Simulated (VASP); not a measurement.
# Converging a slab model of Y(0001), part 2 of 5

Aim: find which settings matter for a slab model of Y(0001), and what they cost.

VASP 6.6.1, plane waves and PAW; the level of theory is named at each step.

So far, highest filled level below the vacuum (eV): step 2 (the base run) 3.25.

## (3) Another mesh, mesh points along a 3, k-mesh 3×3×1

Level of this step: PBEsol; plane waves and PAW (Y_sv) (VASP).

The mesh decides how well the Fermi level or the band edge is found.

INCAR reads:

```
SYSTEM = Y
PREC = Normal
ENCUT = 350
EDIFF = 1E-06
NELM = 120
ISMEAR = 1
SIGMA = 0.1
LREAL = .FALSE.
ALGO = Normal
GGA = PS
NBANDS = 47
LORBIT = 11
LWAVE = .FALSE.
LCHARG = .FALSE.
NCORE = 4
IDIPOL = 3
LDIPOL = .TRUE.
DIPOL = 0.5 0.5 0.5
LVHAR = .TRUE.
LVACPOTAV = .TRUE.
```

POSCAR reads:

```
Y
1.0
    3.6500000000      0.0000000000      0.0000000000
    1.8250000000      3.1609927238      0.0000000000
    0.0000000000      0.0000000000     35.2024500000
Y
7
Direct
    0.0000000000      0.0000000000      0.2556640234
    0.6666666667      0.6666666667      0.3371093489
    0.0000000000      0.0000000000      0.4185546745
    0.6666666667      0.6666666667      0.5000000000
    0.0000000000      0.0000000000      0.5814453255
    0.6666666667      0.6666666667      0.6628906511
    0.0000000000      0.0000000000      0.7443359766
```

KPOINTS reads:

```
Automatic mesh
0
Gamma
3 3 1
0 0 0
```

Potentials, in the order of the species: Y_sv (PBE family, release 64).

The run is started by

```
> mpirun -np 4 vasp_std
```

Output:

```text
[banner, memory and clock lines left out]
running    4 mpi-ranks, on    1 nodes
 distrk:  each k-point on    4 cores,    1 groups
 distr:  one band on    4 cores,    1 groups

 POSCAR found type information on POSCAR Y
 POSCAR found :  1 types and       7 ions
 [... a notice as in an earlier step ...]

 LDA part: xc-table for (Slater+PW92), standard interpolation
 POSCAR, INCAR and KPOINTS ok, starting setup
 FFT: planning ... GRIDC
 FFT: planning ... GRID_SOFT
 FFT: planning ... GRID
 WAVECAR not read
 entering main loop
       N       E                     dE             d eps       ncg     rms          rms(c)
DAV:   1     0.353016453378E+03    0.35302E+03   -0.32767E+04   370   0.110E+03
DAV:   2     0.802669794189E+00   -0.35221E+03   -0.34368E+03   326   0.303E+02
DAV:   3    -0.423661535627E+02   -0.43169E+02   -0.42478E+02   452   0.551E+01
DAV:   4    -0.489761554932E+02   -0.66100E+01   -0.65536E+01   476   0.235E+01
DAV:   5    -0.497157074059E+02   -0.73955E+00   -0.73887E+00   428   0.608E+00    0.632E+01
DAV:   6    -0.908247184671E+02   -0.41109E+02   -0.30960E+02   420   0.381E+01    0.600E+01
DAV:   7    -0.102975175287E+03   -0.12150E+02   -0.16082E+03   398   0.348E+01    0.905E+01
DAV:   8    -0.107424240936E+03   -0.44491E+01   -0.15202E+02   380   0.268E+01    0.690E+01
DAV:   9    -0.828974743933E+02    0.24527E+02   -0.90658E+01   396   0.146E+01    0.576E+01
DAV:  10    -0.939150373089E+02   -0.11018E+02   -0.38616E+01   404   0.965E+00    0.491E+01
DAV:  11    -0.699330241221E+02    0.23982E+02   -0.47660E+00   381   0.681E+00    0.334E+01
DAV:  12    -0.600584867010E+02    0.98745E+01   -0.69524E+00   412   0.565E+00    0.275E+01
DAV:  13    -0.534810234733E+02    0.65775E+01   -0.36414E+00   420   0.326E+00    0.209E+01
DAV:  14    -0.488719528585E+02    0.46091E+01   -0.42377E+00   412   0.305E+00    0.172E+01
DAV:  15    -0.491248480356E+02   -0.25290E+00   -0.87768E-01   372   0.152E+00    0.166E+01
DAV:  16    -0.489922953586E+02    0.13255E+00   -0.16462E-01   396   0.931E-01    0.147E+01
DAV:  17    -0.472951767070E+02    0.16971E+01   -0.12109E+00   380   0.217E+00    0.125E+01
DAV:  18    -0.461757844195E+02    0.11194E+01   -0.23125E+00   381   0.234E+00    0.744E+00
DAV:  19    -0.461963025828E+02   -0.20518E-01   -0.24222E-01   364   0.868E-01    0.722E+00
DAV:  20    -0.461290796843E+02    0.67223E-01   -0.22356E-02   436   0.586E-01    0.690E+00
DAV:  21    -0.462209416441E+02   -0.91862E-01   -0.87148E-02   381   0.147E+00    0.820E+00
DAV:  22    -0.459681084755E+02    0.25283E+00   -0.36088E-01   372   0.188E+00    0.751E+00
DAV:  23    -0.459619976481E+02    0.61108E-02   -0.17573E-01   381   0.110E+00    0.803E+00
DAV:  24    -0.459670449366E+02   -0.50473E-02   -0.18400E-02   396   0.317E-01    0.816E+00
DAV:  25    -0.461089309877E+02   -0.14189E+00   -0.17126E+00   388   0.243E+00    0.660E+00
DAV:  26    -0.461490165265E+02   -0.40086E-01   -0.22315E-01   389   0.235E+00    0.662E+00
DAV:  27    -0.464701499091E+02   -0.32113E+00   -0.61386E-01   380   0.335E+00    0.113E+01
DAV:  28    -0.459757023042E+02    0.49445E+00   -0.10666E+00   372   0.290E+00    0.731E+00
DAV:  29    -0.459358076485E+02    0.39895E-01   -0.14445E-01   389   0.141E+00    0.580E+00
DAV:  30    -0.459966128527E+02   -0.60805E-01   -0.17856E-01   388   0.130E+00    0.710E+00
[...]
DAV:  46    -0.458549355389E+02    0.39615E-04   -0.45399E-05   437   0.249E-02    0.248E-01
DAV:  47    -0.458549049542E+02    0.30585E-04   -0.52104E-05   340   0.231E-02    0.207E-01
DAV:  48    -0.458548512466E+02    0.53708E-04   -0.80341E-05   349   0.400E-02    0.135E-01
DAV:  49    -0.458548237952E+02    0.27451E-04   -0.47132E-05   413   0.261E-02    0.995E-02
DAV:  50    -0.458547914023E+02    0.32393E-04   -0.60517E-05   364   0.261E-02    0.552E-02
DAV:  51    -0.458547935926E+02   -0.21903E-05   -0.63314E-05   396   0.274E-02    0.611E-02
DAV:  52    -0.458547977833E+02   -0.41908E-05   -0.20506E-05   340   0.102E-02    0.546E-02
DAV:  53    -0.458548014425E+02   -0.36592E-05   -0.28071E-06   308   0.400E-03    0.569E-02
DAV:  54    -0.458548029025E+02   -0.14600E-05   -0.16002E-06   252   0.543E-03    0.481E-02
DAV:  55    -0.458548043163E+02   -0.14138E-05   -0.38463E-06   276   0.667E-03    0.407E-02
DAV:  56    -0.458548027308E+02    0.15856E-05   -0.13468E-06   221   0.472E-03    0.340E-02
DAV:  57    -0.458548020158E+02    0.71494E-06   -0.61637E-07   185   0.257E-03
 [... a notice as in an earlier step ...]

   1 F= -.45854802E+02 E0= -.45848242E+02  d E =-.196811E-01
```

Wall time 38 s (4 MPI ranks of AMD EPYC 7R43, shared host); peak memory 0.47 GiB.

Parts of OUTCAR (step 3):

```text
The static configuration has the point symmetry D_3h.

 Found      3 irreducible k-points:

   k-points           NKPTS =      3   k-points in BZ     NKDIM =      3   number of bands    NBANDS=     47

   NELECT =      77.0000    total number of electrons

 E-fermi :   0.2689

 k-point     1 :       0.0000    0.0000    0.0000
  band No.  band energies     occupation
    ...
     31      -3.5860      2.00000
     32      -3.0786      2.00000
     33      -2.4650      2.00000
     34      -1.9401      2.00000
     35      -1.6490      2.00000
     36       0.4392     -0.03685
     37       0.4442     -0.03256
     38       1.0347     -0.00000
     39       1.1130     -0.00000
     40       1.1789     -0.00000
    ...

 k-point     2 :       0.3333   -0.0000    0.0000
  band No.  band energies     occupation
    ...
     35      -0.5591      2.00000
     36      -0.1109      2.00000
     37      -0.0482      2.00007
     38       0.0938      2.03277
     39       0.2628      1.10273
     40       0.4630     -0.01923
     41       0.4876     -0.00833
     42       0.6325     -0.00000
     43       0.6585     -0.00000
     44       1.4011     -0.00000
    ...

  Total       -5.4149868     -5.4149868     -4.9078288      0.0000000     -0.0000000      0.0000000
  in kB      -21.3608600    -21.3608600    -19.3602402      0.0000000     -0.0000000      0.0000000
  external PRESSURE =     -20.6939867 kB  Pullay stress =       0.0000000 kB

 POSITION                                       TOTAL-FORCE (eV/Angst)
 -----------------------------------------------------------------------------------
      0.00000      0.00000      9.00000         0.000000     -0.000000      0.395970
      3.65000      2.10733     11.86707         0.000000     -0.000000     -0.185326
      0.00000      0.00000     14.73415        -0.000000      0.000000      0.031442
      3.65000      2.10733     17.60122        -0.000000      0.000000     -0.000000
      0.00000      0.00000     20.46830        -0.000000      0.000000     -0.031442
      3.65000      2.10733     23.33538        -0.000000     -0.000000      0.185326
      0.00000      0.00000     26.20245         0.000000      0.000000     -0.395970
 -----------------------------------------------------------------------------------
    total drift:                               -0.000000     -0.000000     -0.000000

  FREE ENERGIE OF THE ION-ELECTRON SYSTEM (eV)
  ---------------------------------------------------
  free  energy   TOTEN  =       -45.8548020158 eV

  energy  without entropy=      -45.8351209091  energy(sigma->0) =      -45.84824165

 vacuum level on the upper side and lower side of the slab         3.630         3.630

 total charge
# of ion       s       p       d       f       tot
--------------------------------------------------
    1        2.283   6.131   0.899   0.004   9.317
    2        2.273   6.206   0.934   0.007   9.419
    3        2.281   6.190   0.938   0.007   9.415
    4        2.279   6.191   0.939   0.007   9.416
    5        2.281   6.190   0.938   0.007   9.415
    6        2.273   6.206   0.934   0.007   9.419
    7        2.283   6.131   0.899   0.004   9.317
--------------------------------------------------
tot         15.951  43.244   6.481   0.042  65.717

[... 7 parts as in an earlier step ...]

[... 3 further parts left out ...]
```

Numbers from this step:

| Item | Value |
| --- | --- |
| electronic cycles | 57 |
| free energy (TOTEN) | -45.85 eV |
| energy at zero smearing | -45.85 eV |
| Fermi energy | 0.2689 eV |
| vacuum levels | 3.63, 3.63 eV |
| work functions of the upper and lower face | 3.361, 3.361 eV |
| highest filled level below the vacuum | 3.361 eV |

Force by atom:

```csv
atom,x (eV/Å),y (eV/Å),z (eV/Å),size
Y1,0.000,0.000,0.396,0.396
Y2,0.000,0.000,-0.185,0.185
Y3,0.000,0.000,0.031,0.031
Y4,0.000,0.000,0.000,0.000
Y5,0.000,0.000,-0.031,0.031
Y6,0.000,0.000,0.185,0.185
Y7,0.000,0.000,-0.396,0.396
```

Against the base run its depth below the vacuum changes by +0.11 eV and the energy by +25.0 meV an atom.

## (4) Another mesh, mesh points along a 6, k-mesh 6×6×1

Edit INCAR of step 3 so:

```diff
@@ -14,3 +14,3 @@
 LCHARG = .FALSE.
-NCORE = 4
+KPAR = 4
 IDIPOL = 3
```

POSCAR is that of step 3.

KPOINTS reads:

```
Automatic mesh
0
Gamma
6 6 1
0 0 0
```

The run is started by

```
> mpirun -np 4 vasp_std
```

Output:

```text
[banner, memory and clock lines left out]
running    4 mpi-ranks, on    1 nodes
[...]
[... a notice as in an earlier step ...]

 LDA part: xc-table for (Slater+PW92), standard interpolation
 POSCAR, INCAR and KPOINTS ok, starting setup
[...]
entering main loop
       N       E                     dE             d eps       ncg     rms          rms(c)
DAV:   1     0.343791784988E+03    0.34379E+03   -0.32855E+04   866   0.110E+03
DAV:   2     0.298431127467E+01   -0.34081E+03   -0.33045E+03   746   0.296E+02
DAV:   3    -0.417850643635E+02   -0.44769E+02   -0.43649E+02  1076   0.554E+01
DAV:   4    -0.490983660730E+02   -0.73133E+01   -0.72326E+01  1116   0.244E+01
[...]
DAV:  79    -0.460631356170E+02   -0.12835E-05   -0.11872E-07   402   0.106E-03    0.430E-03
DAV:  80    -0.460631372326E+02   -0.16156E-05   -0.78299E-08   415   0.823E-04    0.389E-03
DAV:  81    -0.460631374789E+02   -0.24629E-06   -0.53715E-08   379   0.612E-04
 [... a notice as in an earlier step ...]

   1 F= -.46063137E+02 E0= -.46063384E+02  d E =0.740149E-03
```

Elapsed: 2.3 min, on 4 MPI ranks; peak memory 0.96 GiB.

From OUTCAR (step 4):

```text
  Total       -4.5874680     -4.5874680     -4.0141020      0.0000000     -0.0000000      0.0000000
  in kB      -18.0964912    -18.0964912    -15.8346963      0.0000000     -0.0000000      0.0000000
  external PRESSURE =     -17.3425596 kB  Pullay stress =       0.0000000 kB

 POSITION                                       TOTAL-FORCE (eV/Angst)
 -----------------------------------------------------------------------------------
      0.00000      0.00000      9.00000         0.000000     -0.000000      0.339104
      3.65000      2.10733     11.86707        -0.000000      0.000000     -0.197298
      0.00000      0.00000     14.73415         0.000000     -0.000000      0.063218
      3.65000      2.10733     17.60122        -0.000000      0.000000      0.000000
      0.00000      0.00000     20.46830         0.000000      0.000000     -0.063218
      3.65000      2.10733     23.33538        -0.000000      0.000000      0.197298
      0.00000      0.00000     26.20245         0.000000     -0.000000     -0.339104
 -----------------------------------------------------------------------------------
    total drift:                               -0.000000     -0.000000     -0.000000

  FREE ENERGIE OF THE ION-ELECTRON SYSTEM (eV)
  ---------------------------------------------------
  free  energy   TOTEN  =       -46.0631374789 eV

  energy  without entropy=      -46.0638776277  energy(sigma->0) =      -46.06338420

[... 1 part as in an earlier step ...]

[... 2 further parts left out ...]
[key lines of the parts left out:]
E-fermi :   0.3670
```

Against the base run its depth below the vacuum changes by -0.04 eV and the energy by -5.7 meV an atom.

## (5) Another mesh, mesh points along a 12, k-mesh 12×12×1

INCAR is that of step 4.

POSCAR is that of step 4.

KPOINTS reads:

```
Automatic mesh
0
Gamma
12 12 1
0 0 0
```

The run is started by

```
> mpirun -np 4 vasp_std
```

Output:

```text
[... set-up lines as in an earlier step ...]
 entering main loop
       N       E                     dE             d eps       ncg     rms          rms(c)
DAV:   1     0.350745375507E+03    0.35075E+03   -0.32671E+04  2354   0.110E+03
DAV:   2     0.273620075787E+01   -0.34801E+03   -0.33813E+03  2031   0.302E+02
DAV:   3    -0.418277749283E+02   -0.44564E+02   -0.43572E+02  2911   0.560E+01
DAV:   4    -0.492252092638E+02   -0.73974E+01   -0.73088E+01  3132   0.243E+01
[...]
DAV:  61    -0.460179019228E+02   -0.38108E-04   -0.66740E-05  2596   0.183E-02    0.165E-01
DAV:  62    -0.460179299046E+02   -0.27982E-04   -0.18821E-05  2372   0.121E-02    0.191E-01
DAV:  63    -0.460179300348E+02   -0.13024E-06   -0.16778E-06  1526   0.413E-03
 [... a notice as in an earlier step ...]

   1 F= -.46017930E+02 E0= -.46015955E+02  d E =-.592393E-02
```

Elapsed: 3.6 min, on 4 MPI ranks; peak memory 1.2 GiB; 14 min of CPU time.

Parts of OUTCAR (step 5):

```text
  Total       -4.5158056     -4.5158056     -4.0414552      0.0000000     -0.0000000      0.0000000
  in kB      -17.8138000    -17.8138000    -15.9425983      0.0000000     -0.0000000      0.0000000
  external PRESSURE =     -17.1900661 kB  Pullay stress =       0.0000000 kB

 POSITION                                       TOTAL-FORCE (eV/Angst)
 -----------------------------------------------------------------------------------
      0.00000      0.00000      9.00000        -0.000000      0.000000      0.330259
      3.65000      2.10733     11.86707        -0.000000     -0.000000     -0.156596
      0.00000      0.00000     14.73415        -0.000000      0.000000      0.031924
      3.65000      2.10733     17.60122         0.000000      0.000000      0.000000
      0.00000      0.00000     20.46830        -0.000000      0.000000     -0.031924
      3.65000      2.10733     23.33538         0.000000     -0.000000      0.156596
      0.00000      0.00000     26.20245         0.000000      0.000000     -0.330259
 -----------------------------------------------------------------------------------
    total drift:                               -0.000000     -0.000000     -0.000000

  FREE ENERGIE OF THE ION-ELECTRON SYSTEM (eV)
  ---------------------------------------------------
  free  energy   TOTEN  =       -46.0179300348 eV

  energy  without entropy=      -46.0120061013  energy(sigma->0) =      -46.01595539

[... 1 part as in an earlier step ...]

[... 2 further parts left out ...]
[key lines of the parts left out:]
E-fermi :   0.3297
```

Against the base run its depth below the vacuum changes by +0.03 eV and the energy by +1.0 meV an atom.

## (6) Comparing the runs

Times are for 4 MPI ranks of AMD EPYC 7R43, shared host. The series side by side:

```
no.  mesh points along a  highest filled level below the vacuum (eV)  energy at zero smearing (eV)     time  memory (GiB)
  1                    3                                       3.361                        -45.85     38 s          0.47
  2                    6                                       3.211                        -46.06  2.3 min          0.96
  3                   12                                       3.275                        -46.02  3.6 min           1.2
```

[end of part 2 of 5]

[Lines on the potential files, build, host, timing and source positions are cut from VASP's logs without a mark.]

[Logs are printed without paths, hosts, clocks, repeated set-up lines and the standing remarks that a program may print on its own settings, such as how far it seeks lower states.]

[Hosts, paths, dates, database ids (printed as entryN), source tags and the programs' standing remarks are cut or masked in the printed files.]

[Runs that stopped without an error message from VASP are left out.]

[In band tables of VASP the shares of atoms and orbitals are scaled to a sum of 1 inside the atoms' spheres.]
